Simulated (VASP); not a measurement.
A run of VASP 6.6.1:

File POSCAR:

```
PbS
1.0
    0.0000000000      2.9872327164      2.9872327164
    2.9872327164      0.0000000000      2.9872327164
    2.9872327164      2.9872327164      0.0000000000
Pb S
1 1
Direct
    0.0000000000      0.0000000000      0.0000000000
    0.5000000000      0.5000000000      0.5000000000
```

Contents of INCAR.step1:

```
ALGO     = Normal         # electronic algorithm
EDIFF    = 1E-8           # SCF threshold, eV
ENCUT    = 500            # plane-wave cutoff, eV
GGA      = PE             # functional
ISMEAR   = 0              # smearing method
LASPH    = True           # aspherical terms in the spheres
LCHARG   = False          # write CHGCAR
LREAL    = False          # projectors in reciprocal space
LWAVE    = True           # write WAVECAR
NELM     = 100            # most SCF steps
PREC     = Accurate       # precision mode
SIGMA    = 0.01           # smearing width, eV
```

The input INCAR.step2:

```
ALGO     = Exact          # electronic algorithm
EDIFF    = 1E-8           # SCF threshold, eV
ENCUT    = 500            # plane-wave cutoff, eV
GGA      = PE             # functional
ISMEAR   = 0              # smearing method
ISTART   = 1            
LASPH    = True           # aspherical terms in the spheres
LCHARG   = False          # write CHGCAR
LOPTICS  = True           # frequency-dependent dielectric function
LREAL    = False          # projectors in reciprocal space
LWAVE    = True           # write WAVECAR
NBANDS   = 71             # bands
NELM     = 1              # most SCF steps
PREC     = Accurate       # precision mode
SIGMA    = 0.01           # smearing width, eV
```

INCAR.step3

```
ALGO     = EVGW0          # electronic algorithm
EDIFF    = 1E-8           # SCF threshold, eV
ENCUT    = 500            # plane-wave cutoff, eV
ENCUTGW  = 80.0           # cutoff of the response function
GGA      = PE             # functional
ISMEAR   = 0              # smearing method
ISTART   = 1            
LASPH    = True           # aspherical terms in the spheres
LCHARG   = False          # write CHGCAR
LREAL    = False          # projectors in reciprocal space
LWAVE    = False          # write WAVECAR
NBANDS   = 71             # bands
NBANDSGW = 19           
NELMGW   = 1            
NOMEGA   = 48             # frequency points
PREC     = Accurate       # precision mode
PRECFOCK = Fast         
SIGMA    = 0.01           # smearing width, eV
```

Contents of KPOINTS:

```
k-points
0
Gamma
  4 4 4
```

Potentials or basis: VASP PAW PBE potentials, release 64 (Pb_d_GW, S_GW).

Launch:

```sh
$ cat potpaw_PBE.64/Pb_d_GW/POTCAR potpaw_PBE.64/S_GW/POTCAR > POTCAR
$ cp INCAR.step1 INCAR
$ mpirun -np 1 vasp_std > vasp.out
$ cp INCAR.step2 INCAR
$ mpirun -np 1 vasp_std > vasp.out
$ cp INCAR.step3 INCAR
$ mpirun -np 1 vasp_std > vasp.out
```

Hardware: 1 thread of Intel(R) Xeon(R) 6975P-C (Granite Rapids), with other jobs on the host.

How long does it take, and how much memory?

Run time: 2.5 min on 1 thread of Intel(R) Xeon(R) 6975P-C (Granite Rapids) (shared host), peak memory 0.55 GiB. Counts: k points 8.

Checking the settings:

There is a warning in the output of the VASP run above:

```
Automatic setting of frequency mesh for GW failed. Frequency mesh
properly not suitable for determining QP energies. Consider
increasing number of kpoints.
```

The frequency grid, with NOMEGA = 48 and OMEGAMAX left to VASP, is too coarse for a Kohn–Sham gap of 0.44 eV. The warning speaks of k-points, but it appears when OMEGAMAX/NOMEGA is more than about half the Kohn–Sham gap, and a denser frequency grid ends it on the same k mesh.

The run was repeated with these lines in the INCAR, all else as before:

```
NOMEGA = 160
OMEGAMAX = 30
```

The warning no longer appears. A third run, with NOMEGA = 256, tests whether that is enough.

|  | first run | second run | third run |
| --- | --- | --- | --- |
| quasiparticle gap (eV) | 1.28 | 0.60 | 0.59 |

The coarse grid made the gap 0.68 eV wider than the second run's. Refining further moves it by only 0.01 eV, so about 0.59 eV is the value to keep from these settings. The k mesh, the bands and the response cutoff are unchanged, so this says nothing about their convergence.

All runs used VASP 6.6.1, the later ones in a build with local bug fixes that don't change this comparison. The second took 138 s on one core of an Intel Xeon 6975P-C, on a shared host.
